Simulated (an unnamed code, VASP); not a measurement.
## SiTe2 in two plane-wave programs

Wanted: the spread between two codes on one cell, functional and k mesh. The cell is taken from a series of runs on this material, whose earlier steps may have relaxed, scaled, displaced or heated it; both programs get it as it stands.

Calculated with the unnamed code; plane waves, with VASP 6.6.1 beside it; PBE.

**1. Set-up**

The cell holds 3 atoms: 1 Si and 2 Te. Its edges and angles: a = 3.721 Å, b = 3.614 Å, c = 31.000 Å, α = 90.0°, β = 90.0°, γ = 121.0°. Vacuum lies along c.

Structure file:

```
Si Te
1.0
     3.72116    0.00000    0.00000
    -1.86058    3.09867    0.00000
     0.00000    0.00000   31.00000
Si Te
1 2
Cartesian
  0.0000 2.0459 10.0000
  1.8606 1.0428 11.8830
  1.8606 1.0428 8.1170
```

**2. VASP: zone-centre phonons, PBE**

Second derivatives magnify differences that forces hide, and they need a tight electronic threshold.

Lines of VASP's logs that name or quote its potential files are left out.

INCAR

```
SYSTEM = SiTe2
PREC = Accurate
ENCUT = 500
EDIFF = 1E-08
NELM = 120
ISMEAR = 1
SIGMA = 0.2
LREAL = .FALSE.
ALGO = Normal
GGA = PE
NBANDS = 14
LORBIT = 11
LWAVE = .FALSE.
LCHARG = .FALSE.
ISIF = 2
LDIPOL = .TRUE.
IDIPOL = 3
DIPOL = 0.5 0.5 0.323
LVHAR = .TRUE.
IBRION = 8
LASPH = .TRUE.
GGA_COMPAT = .FALSE.
NELMDL = -8
KPAR = 2
```

POSCAR

```
SiTe2
1.0
    3.7211628896      0.0000000000      0.0000000000
   -1.8605814448      3.0986746096      0.0000000000
    0.0000000000      0.0000000000     31.0000000000
Si Te
1 2
Direct
    0.3301270734      0.6602541468      0.3225806452
    0.6682697966      0.3365395933      0.3833212737
    0.6682697966      0.3365395933      0.2618400167
```

KPOINTS

```
Automatic mesh
0
Gamma
15 15 1
0 0 0
```

PAW data sets: Si and Te (PBE family, release 64).

Started as:

```bash
$ mpirun -np 2 vasp_std
```

Numbers of over 12 decimals in the logs are rounded to 6 here.

What it wrote:

```text
[banner, memory and clock lines left out]
running    2 mpi-ranks, on    1 nodes
 distrk:  each k-point on    1 cores,    2 groups
 distr:  one band on    1 cores,    1 groups

 POSCAR found type information on POSCAR SiTe
 POSCAR found :  2 types and       3 ions
 LDA part: xc-table for (Slater+PW92), standard interpolation
 POSCAR, INCAR and KPOINTS ok, starting setup
 FFT: planning ... GRIDC
 FFT: planning ... GRID_SOFT
 FFT: planning ... GRID
 WAVECAR not read
 entering main loop
       N       E                     dE             d eps       ncg     rms          rms(c)
DAV:   1     0.101492704812E+03    0.10149E+03   -0.42719E+03  1792   0.735E+02
DAV:   2    -0.829210377722E+00   -0.10232E+03   -0.93685E+02  2940   0.121E+02
DAV:   3    -0.105852170162E+02   -0.97560E+01   -0.95771E+01  2428   0.469E+01
DAV:   4    -0.108658955819E+02   -0.28068E+00   -0.28006E+00  2376   0.981E+00
DAV:   5    -0.108760056376E+02   -0.10110E-01   -0.10110E-01  2910   0.199E+00
DAV:   6    -0.108761270443E+02   -0.12141E-03   -0.12141E-03  2510   0.181E-01
DAV:   7    -0.108761313113E+02   -0.42669E-05   -0.42670E-05  2892   0.319E-02
DAV:   8    -0.108761314050E+02   -0.93736E-07   -0.93572E-07  2574   0.361E-03    0.806E+00
DAV:   9    -0.108098743873E+02    0.66257E-01   -0.77579E-02  2260   0.202E+00    0.448E+00
DAV:  10    -0.107992801533E+02    0.10594E-01   -0.45423E-02  2416   0.123E+00    0.565E-01
DAV:  11    -0.107991106139E+02    0.16954E-03   -0.40560E-03  2388   0.401E-01    0.298E-01
DAV:  12    -0.107989263049E+02    0.18431E-03   -0.50117E-04  2674   0.135E-01    0.115E-01
DAV:  13    -0.107988147407E+02    0.11156E-03   -0.15551E-04  2428   0.682E-02    0.273E-02
DAV:  14    -0.107988323217E+02   -0.17581E-04   -0.20359E-05  2352   0.247E-02    0.169E-02
[...]
DAV:  21    -0.107990894921E+02   -0.45269E-05   -0.79695E-08  2186   0.866E-04    0.217E-04
DAV:  22    -0.107990909784E+02   -0.14863E-05   -0.15155E-08  2234   0.348E-04    0.908E-05
DAV:  23    -0.107990923087E+02   -0.13303E-05   -0.20810E-08  2142   0.377E-04    0.114E-04
DAV:  24    -0.107990928549E+02   -0.54622E-06   -0.39094E-09  1872   0.188E-04    0.312E-05
DAV:  25    -0.107990931370E+02   -0.28211E-06   -0.13113E-09  1604   0.122E-04    0.517E-05
DAV:  26    -0.107990932143E+02   -0.77250E-07    0.31037E-10  1704   0.553E-05    0.232E-05
DAV:  27    -0.107990932367E+02   -0.22420E-07    0.54546E-10  1522   0.283E-05    0.112E-05
DAV:  28    -0.107990932433E+02   -0.65945E-08    0.60986E-10  1484   0.170E-05
   1 F= -.10799093E+02 E0= -.10800750E+02  d E =0.496950E-02
 Linear response reoptimize wavefunctions to high precision
DAV:   1    -0.107990932439E+02   -0.63881E-09    0.63257E-10  1738   0.692E-06
DAV:   2    -0.107990932439E+02    0.13188E-10    0.64022E-10  1478   0.305E-06
 Linear response DOF=           6
 Linear response progress:
  Degree of freedom:   1/  6
       N       E                     dE             d eps       ncg     rms          rms(c)
RMM:   1    -0.166776092250E-01   -0.16678E-01    0.60789E-03  7395   0.738E-01
RMM:   2    -0.150167296158E-01    0.16609E-02   -0.10748E-03  5041   0.181E-01    0.652E-02
RMM:   3    -0.150009866109E-01    0.15743E-04   -0.45474E-05  5013   0.422E-02    0.374E-02
RMM:   4    -0.150001860847E-01    0.80053E-06   -0.13466E-05  5098   0.238E-02    0.437E-03
RMM:   5    -0.149946998472E-01    0.54862E-05   -0.74718E-07  5422   0.606E-03    0.173E-03
RMM:   6    -0.149903340318E-01    0.43658E-05   -0.81115E-08  5461   0.153E-03    0.491E-04
RMM:   7    -0.149906601117E-01   -0.32608E-06   -0.95613E-09  5442   0.550E-04    0.129E-04
RMM:   8    -0.149911609033E-01   -0.50079E-06   -0.62738E-09  5633   0.177E-04    0.293E-05
RMM:   9    -0.149910526070E-01    0.10830E-06   -0.20948E-09  5631   0.635E-05    0.125E-05
RMM:  10    -0.149910084608E-01    0.44146E-07   -0.19059E-10  5785   0.194E-05    0.317E-06
RMM:  11    -0.149910130991E-01   -0.46383E-08    0.10816E-09  5524   0.953E-06    0.814E-07
 first order change of Fermi-energy   0.36015E-03
 force on displaced ion       1 direction 1 :  -2.130   0.004   0.000
 Linear response progress:
  Degree of freedom:   2/  6
       N       E                     dE             d eps       ncg     rms          rms(c)
RMM:   1    -0.163720976801E-01   -0.16372E-01    0.32116E-03  4154   0.723E-01
RMM:   2    -0.146347840979E-01    0.17373E-02   -0.10578E-03  2836   0.178E-01    0.629E-02
RMM:   3    -0.146186785077E-01    0.16106E-04   -0.46592E-05  2834   0.421E-02    0.359E-02
RMM:   4    -0.146187188495E-01   -0.40342E-07   -0.15252E-05  2941   0.243E-02    0.436E-03
RMM:   5    -0.146111740909E-01    0.75448E-05   -0.91508E-07  3075   0.629E-03    0.173E-03
RMM:   6    -0.146065813882E-01    0.45927E-05   -0.73711E-08  3091   0.153E-03    0.542E-04
RMM:   7    -0.146067051717E-01   -0.12378E-06   -0.82018E-09  3107   0.554E-04    0.138E-04
RMM:   8    -0.146072882031E-01   -0.58303E-06   -0.22067E-09  3136   0.192E-04    0.389E-05
RMM:   9    -0.146071922785E-01    0.95925E-07    0.14377E-09  3188   0.712E-05    0.159E-05
RMM:  10    -0.146071270164E-01    0.65262E-07    0.15831E-09  3257   0.301E-05    0.707E-06
RMM:  11    -0.146071460890E-01   -0.19073E-07   -0.37290E-09  3228   0.279E-05    0.347E-06
RMM:  12    -0.146071441930E-01    0.18959E-08    0.74865E-10  3358   0.199E-05    0.218E-06
[...]
RMM:  10    -0.293360503633E-01   -0.78786E-05   -0.53796E-07  3187   0.196E-03    0.522E-04
RMM:  11    -0.293402903552E-01   -0.42400E-05   -0.35998E-07  3259   0.155E-03    0.203E-04
RMM:  12    -0.293427888717E-01   -0.24985E-05   -0.29890E-07  3369   0.126E-03    0.144E-04
RMM:  13    -0.293424876046E-01    0.30127E-06    0.29169E-08  3447   0.519E-04    0.104E-04
RMM:  14    -0.293419259216E-01    0.56168E-06    0.99152E-08  3392   0.400E-04    0.337E-05
RMM:  15    -0.293412788785E-01    0.64704E-06   -0.92281E-09  3435   0.207E-04    0.364E-05
RMM:  16    -0.293408185212E-01    0.46036E-06    0.31607E-08  3424   0.102E-04    0.177E-05
RMM:  17    -0.293405719924E-01    0.24653E-06    0.13046E-08  3372   0.433E-05    0.305E-06
RMM:  18    -0.293405266022E-01    0.45390E-07    0.54059E-09  3265   0.157E-05    0.258E-06
RMM:  19    -0.293405140087E-01    0.12594E-07   -0.65457E-10  3021   0.103E-05    0.135E-06
RMM:  20    -0.293405305760E-01   -0.16567E-07    0.36669E-10  2643   0.465E-06    0.816E-07
RMM:  21    -0.293405536113E-01   -0.23035E-07   -0.40880E-10  2716   0.383E-06    0.788E-07
RMM:  22    -0.293405743665E-01   -0.20755E-07   -0.61209E-10  2030   0.294E-06    0.305E-07
RMM:  23    -0.293405887594E-01   -0.14393E-07    0.12346E-11  2443   0.324E-06    0.322E-07
RMM:  24    -0.293405913462E-01   -0.25868E-08    0.21799E-10  1823   0.256E-06    0.225E-07
 first order change of Fermi-energy  -0.16101E-01
 force on displaced ion       1 direction 3 :   0.000   0.000   2.507
 Linear response progress:
  Degree of freedom:   4/  6
       N       E                     dE             d eps       ncg     rms          rms(c)
RMM:   1    -0.390650145208E-01   -0.39065E-01    0.31394E-02  7443   0.987E-01
RMM:   2    -0.387129357316E-01    0.35208E-03   -0.17603E-03  5100   0.261E-01    0.470E-02
RMM:   3    -0.387380424741E-01   -0.25107E-04   -0.10141E-04  5127   0.603E-02    0.354E-02
RMM:   4    -0.387431949641E-01   -0.51525E-05   -0.86683E-06  5418   0.198E-02    0.198E-02
RMM:   5    -0.387551275950E-01   -0.11933E-04   -0.18650E-06  5203   0.116E-02    0.235E-03
RMM:   6    -0.387517638224E-01    0.33638E-05   -0.56109E-08  5618   0.300E-03    0.101E-03
RMM:   7    -0.387503145727E-01    0.14492E-05   -0.17546E-08  5521   0.856E-04    0.651E-04
RMM:   8    -0.387489683885E-01    0.13462E-05    0.16130E-08  5499   0.452E-04    0.175E-04
RMM:   9    -0.387492649391E-01   -0.29655E-06    0.10395E-09  5763   0.147E-04    0.541E-05
RMM:  10    -0.387494220097E-01   -0.15707E-06    0.95998E-09  5817   0.512E-05    0.167E-05
RMM:  11    -0.387494511052E-01   -0.29096E-07    0.71585E-09  5679   0.226E-05    0.333E-06
RMM:  12    -0.387494528004E-01   -0.16951E-08   -0.58609E-10  5981   0.714E-06    0.115E-06
 first order change of Fermi-energy   0.23819E-03
 force on displaced ion       2 direction 1 :  -1.029  -0.005   0.004
 Linear response progress:
  Degree of freedom:   5/  6
       N       E                     dE             d eps       ncg     rms          rms(c)
RMM:   1    -0.380092111548E-01   -0.38009E-01    0.28506E-02  4243   0.968E-01
RMM:   2    -0.376391871234E-01    0.37002E-03   -0.16510E-03  2892   0.255E-01    0.453E-02
RMM:   3    -0.376615704372E-01   -0.22383E-04   -0.94250E-05  2901   0.588E-02    0.338E-02
RMM:   4    -0.376622384854E-01   -0.66805E-06   -0.58859E-06  3068   0.193E-02    0.199E-02
RMM:   5    -0.376747247641E-01   -0.12486E-04   -0.13909E-05  3216   0.128E-02    0.108E-02
RMM:   6    -0.376633452520E-01    0.11380E-04    0.21038E-06  3188   0.623E-03    0.169E-03
RMM:   7    -0.376586596840E-01    0.46856E-05    0.60224E-07  3149   0.182E-03    0.597E-04
RMM:   8    -0.376564799999E-01    0.21797E-05    0.14484E-07  3197   0.533E-04    0.225E-04
RMM:   9    -0.376563799879E-01    0.10001E-06    0.41597E-08  3242   0.169E-04    0.992E-05
RMM:  10    -0.376565811715E-01   -0.20118E-06   -0.19679E-08  3181   0.767E-05    0.208E-05
RMM:  11    -0.376566316863E-01   -0.50515E-07   -0.30593E-08  3267   0.329E-05    0.795E-06
RMM:  12    -0.376566159812E-01    0.15705E-07   -0.21286E-08  3298   0.182E-05    0.512E-06
RMM:  13    -0.376566198101E-01   -0.38288E-08   -0.23825E-08  3283   0.256E-05    0.233E-06
 first order change of Fermi-energy  -0.13102E-01
 force on displaced ion       2 direction 2 :   0.000  -0.966   0.011
 Linear response progress:
  Degree of freedom:   6/  6
       N       E                     dE             d eps       ncg     rms          rms(c)
RMM:   1    -0.872367714027E-01   -0.87237E-01    0.23519E-01  5171   0.155E+00
RMM:   2    -0.845549344443E-01    0.26818E-02   -0.42238E-03  3065   0.536E-01    0.321E-01
RMM:   3    -0.947755997907E-01   -0.10221E-01   -0.17313E-02  3608   0.377E-01    0.486E-01
RMM:   4    -0.748269920865E-01    0.19949E-01   -0.48504E-03  3527   0.218E-01    0.659E-02
RMM:   5    -0.747646738934E-01    0.62318E-04   -0.29550E-04  3142   0.675E-02    0.218E-02
RMM:   6    -0.748219634197E-01   -0.57290E-04   -0.89245E-06  3151   0.171E-02    0.162E-02
RMM:   7    -0.749349382706E-01   -0.11297E-03   -0.86254E-06  3205   0.122E-02    0.294E-03
RMM:   8    -0.749600359140E-01   -0.25098E-04   -0.71422E-07  3313   0.349E-03    0.214E-03
RMM:   9    -0.750241152800E-01   -0.64079E-04   -0.18942E-06  3147   0.441E-03    0.911E-04
RMM:  10    -0.750310255165E-01   -0.69102E-05   -0.93501E-08  3237   0.106E-03    0.764E-04
RMM:  11    -0.750573327303E-01   -0.26307E-04   -0.10359E-06  3136   0.262E-03    0.374E-04
RMM:  12    -0.750592883755E-01   -0.19556E-05    0.12183E-07  3354   0.559E-04    0.286E-04
RMM:  13    -0.750634621322E-01   -0.41738E-05   -0.11261E-07  3366   0.103E-03    0.149E-04
RMM:  14    -0.750634871298E-01   -0.24998E-07    0.11001E-07  3448   0.370E-04    0.868E-05
RMM:  15    -0.750619684246E-01    0.15187E-05   -0.54095E-08  3408   0.625E-04    0.516E-05
RMM:  16    -0.750617803769E-01    0.18805E-06    0.11115E-07  3377   0.863E-05    0.379E-05
RMM:  17    -0.750602731566E-01    0.15072E-05   -0.42495E-08  3447   0.169E-04    0.300E-05
RMM:  18    -0.750600833830E-01    0.18977E-06   -0.40557E-08  3476   0.516E-05    0.155E-05
RMM:  19    -0.750598575397E-01    0.22584E-06   -0.19157E-09  3329   0.284E-05    0.629E-06
RMM:  20    -0.750597425008E-01    0.11504E-06   -0.76593E-09  3316   0.152E-05    0.494E-06
RMM:  21    -0.750597460385E-01   -0.35377E-08    0.20636E-09  3114   0.103E-05    0.246E-06
 first order change of Fermi-energy   0.37330E+00
 force on displaced ion       2 direction 3 :  -0.000  -0.005  -6.330
 Linear response finished
```

Parts of OUTCAR (step 2):

```text
ion  position               nearest neighbor table
   1  0.330  0.660  0.323-   2 2.82   3 2.82   2 2.83   3 2.83   2 2.83   3 2.83
   2  0.668  0.337  0.383-   1 2.82   1 2.83   1 2.83
   3  0.668  0.337  0.262-   1 2.82   1 2.83   1 2.83

  LATTYP: Found a base centered orthorhombic cell.
 ALAT       =     3.7211628896
 B/A-ratio  =     1.6654334688
 C/A-ratio  =     8.3307291080

 Subroutine GETGRP returns: Found  4 space group operations
 (whereof  2 operations were pure point group operations)

The static configuration has the point symmetry C_1h.
 The point group associated with its full space group is C_2v.

 Found     64 irreducible k-points:

   k-points           NKPTS =     64   k-points in BZ     NKDIM =     64   number of bands    NBANDS=     14

   dimension x,y,z NGX =    28 NGY =   28 NGZ =  240
   dimension x,y,z NGXF=    56 NGYF=   56 NGZF=  480

   ENCUT  =  500.0 eV  36.75 Ry    6.06 a.u.   6.78  6.59 56.52*2*pi/ulx,y,z

   NELECT =      16.0000    total number of electrons

 k-points in reciprocal lattice and weights: Automatic mesh
   0.00000000  0.00000000  0.00000000       0.004
   0.06666667  0.00000000  0.00000000       0.018
   0.13333333  0.00000000  0.00000000       0.018
   0.20000000 -0.00000000  0.00000000       0.018
   0.26666667  0.00000000  0.00000000       0.018
   0.33333333 -0.00000000  0.00000000       0.018
   0.40000000  0.00000000  0.00000000       0.018
   0.46666667  0.00000000  0.00000000       0.018
   0.00000000  0.06666667  0.00000000       0.009
[...]
0.00000000  0.46666667  0.00000000       0.009
   0.06666667  0.46666667  0.00000000       0.009

 dipolmoment           0.000000      0.000000     -0.000000 electrons x Angstroem

 average (electrostatic) potential at core
       1 -92.2873       2 -96.8047       3 -96.8047

  Total       -1.2031857     -0.8761828      0.0173251      0.0000000      0.0000000      0.0000000
  in kB       -5.3929561     -3.9272538      0.0776553      0.0000000      0.0000000      0.0000000
  external PRESSURE =      -3.0808515 kB  Pullay stress =       0.0000000 kB

  energy-cutoff  :      500.00
  volume of cell :      357.45
      direct lattice vectors                 reciprocal lattice vectors
     3.721162890  0.000000000  0.000000000     0.268733197  0.161359311  0.000000000
    -1.860581445  3.098674610  0.000000000     0.000000000  0.322718622  0.000000000
     0.000000000  0.000000000 31.000000000     0.000000000  0.000000000  0.032258065

 POSITION                                       TOTAL-FORCE (eV/Angst)
 -----------------------------------------------------------------------------------
      0.00000      2.04591     10.00000         0.000000     -0.000199      0.000000
      1.86058      1.04283     11.88296         0.000000      0.000099      0.005890
      1.86058      1.04283      8.11704         0.000000      0.000099     -0.005890
 -----------------------------------------------------------------------------------
    total drift:                                0.000000     -0.000106     -0.000006

 Eigenvectors and eigenvalues of the dynamical matrix
 ----------------------------------------------------

   1 f  =    4.567815 THz    28.700427 2PiTHz  152.365904 cm-1    18.890956 meV
             X         Y         Z           dx          dy          dz
      0.000000  2.045913 10.000000     0.000000    0.949310   -0.000000
      1.860581  1.042827 11.882959    -0.000000   -0.222149   -0.007409
      1.860581  1.042827  8.117041    -0.000000   -0.222149    0.007409

   2 f  =    4.535043 THz    28.494513 2PiTHz  151.272737 cm-1    18.755421 meV
             X         Y         Z           dx          dy          dz
      0.000000  2.045913 10.000000     0.949300   -0.000000    0.000000
      1.860581  1.042827 11.882959    -0.222295    0.000000   -0.000000
      1.860581  1.042827  8.117041    -0.222295    0.000000   -0.000000

   3 f  =    4.347098 THz    27.313625 2PiTHz  145.003596 cm-1    17.978146 meV
             X         Y         Z           dx          dy          dz
      0.000000  2.045913 10.000000    -0.000000    0.000000    0.360167
      1.860581  1.042827 11.882959     0.000000    0.002526   -0.659647
      1.860581  1.042827  8.117041     0.000000   -0.002526   -0.659647

   4 f  =    3.379360 THz    21.233142 2PiTHz  112.723301 cm-1    13.975902 meV
             X         Y         Z           dx          dy          dz
      0.000000  2.045913 10.000000     0.000000    0.009757   -0.000000
      1.860581  1.042827 11.882959    -0.000000   -0.002734    0.707068
      1.860581  1.042827  8.117041     0.000000   -0.002734   -0.707068

   5 f  =    1.381857 THz     8.682466 2PiTHz   46.093800 cm-1     5.714900 meV
             X         Y         Z           dx          dy          dz
      0.000000  2.045913 10.000000    -0.000000    0.000000    0.000000
      1.860581  1.042827 11.882959    -0.707107    0.000000    0.000000
      1.860581  1.042827  8.117041     0.707107   -0.000000    0.000000

   6 f  =    1.280218 THz     8.043846 2PiTHz   42.703472 cm-1     5.294553 meV
             X         Y         Z           dx          dy          dz
      0.000000  2.045913 10.000000     0.000000   -0.000000    0.000507
      1.860581  1.042827 11.882959     0.000000    0.707101    0.002846
      1.860581  1.042827  8.117041    -0.000000   -0.707101    0.002846

   7 f/i=    0.002359 THz     0.014822 2PiTHz    0.078685 cm-1     0.009756 meV
             X         Y         Z           dx          dy          dz
      0.000000  2.045913 10.000000     0.314372   -0.000000    0.000000
      1.860581  1.042827 11.882959     0.671256   -0.000000   -0.000000
      1.860581  1.042827  8.117041     0.671256   -0.000000    0.000000

   8 f/i=    0.003855 THz     0.024221 2PiTHz    0.128586 cm-1     0.015943 meV
             X         Y         Z           dx          dy          dz
      0.000000  2.045913 10.000000     0.000000    0.314189    0.000000
      1.860581  1.042827 11.882959     0.000000    0.671299    0.000428
      1.860581  1.042827  8.117041     0.000000    0.671299   -0.000428

   9 f/i=    5.280371 THz    33.177548 2PiTHz  176.134208 cm-1    21.837849 meV
             X         Y         Z           dx          dy          dz
      0.000000  2.045913 10.000000     0.000000    0.000000   -0.932888
      1.860581  1.042827 11.882959     0.000000    0.001359   -0.254673
      1.860581  1.042827  8.117041     0.000000   -0.001359   -0.254673

 ELASTIC MODULI CONTR FROM IONIC RELAXATION (kBar)
 Direction    XX          YY          ZZ          XY          YZ          ZX
 --------------------------------------------------------------------------------
 XX         -22.8555    -21.4444    -64.1297      0.0000      0.0000      0.0000
 YY         -21.4444    -32.6528    -72.4768      0.0000      0.0000      0.0000
 ZZ         -64.1297    -72.4768   -192.0246      0.0000      0.0000      0.0000
 XY           0.0000      0.0000      0.0000    -15.6926     -0.0000     -0.0000
 YZ           0.0000      0.0000      0.0000     -0.0000     -3.7792     -0.0000
 ZX           0.0000      0.0000      0.0000     -0.0000     -0.0000    -64.9394
 --------------------------------------------------------------------------------

 vacuum level on the upper side and lower side of the slab         2.596         2.596
```

Energies printed during the response cycles are not total energies of the cell.

**A fault in the set-up: the dipole correction in a response run**

The input of VASP's phonon run in step 2 combines linear response (IBRION = 8) with the dipole correction (LDIPOL). VASP doesn't warn of that, but in this version the combination can spoil the modes that move atoms along the normal. The modes show it: a free slab can be moved in any direction at no cost, so three of them must be zero, yet only two lie within 10 cm⁻¹ of zero.

The rerun leaves the dipole correction out. Changes to INCAR:

```diff
-LDIPOL = .TRUE.
-IDIPOL = 3
-DIPOL = 0.5 0.5 0.323
-LVHAR = .TRUE.
-KPAR = 2
+KPAR = 8
```

KPAR shares the k points among the ranks. The runs of the test:

| run | LDIPOL |
| --- | --- |
| first run | on |
| rerun | off |
| finite displacements | on |

The modes in cm⁻¹, with imaginary ones negative and each column sorted, so that a row need not be the same vibration throughout:

| no. | first run | rerun | finite displacements |
| --- | --- | --- | --- |
| 1 | -176.1 | -0.1 | -0.1 |
| 2 | -0.1 | -0.1 | 0.0 |
| 3 | -0.1 | 0.0 | 0.0 |
| 4 | 42.7 | 42.7 | 42.9 |
| 5 | 46.1 | 46.1 | 42.9 |
| 6 | 112.7 | 112.8 | 112.9 |
| 7 | 145.0 | 125.3 | 124.6 |
| 8 | 151.3 | 151.3 | 151.1 |
| 9 | 152.4 | 152.4 | 152.3 |

Finite displacements (IBRION = 6) are an independent check, and do work with the dipole correction. Row by row, the rerun and that check differ by at most 3.2 cm⁻¹. The first run was on 2 MPI ranks of Intel Xeon Platinum 8488C (Sapphire Rapids), shared host. The new runs used another build of VASP 6.6.1, on 8 MPI ranks of AMD EPYC (Zen 3) in a virtual machine, shared host.

Row by row, the first run and the rerun differ most at no. 1 (-176.1 against -0.1 cm⁻¹) and no. 7 (145.0 against 125.3 cm⁻¹). These values supersede the first ones. Other numbers and conclusions above still rest on the first settings, and may be off too.

(Part 1 of 2 ends here.)

[Lines on the potential files, build, host, timing and source positions are cut from VASP's logs without a mark.]

[Logs are printed without paths, hosts, clocks, repeated set-up lines and the standing remarks that a program may print on its own settings, such as how far it seeks lower states.]

[Hosts, paths, dates, database ids (printed as entryN), source tags and the programs' standing remarks are cut or masked in the printed files.]

[VASP runs that did not converge can be left out without a line of their own.]
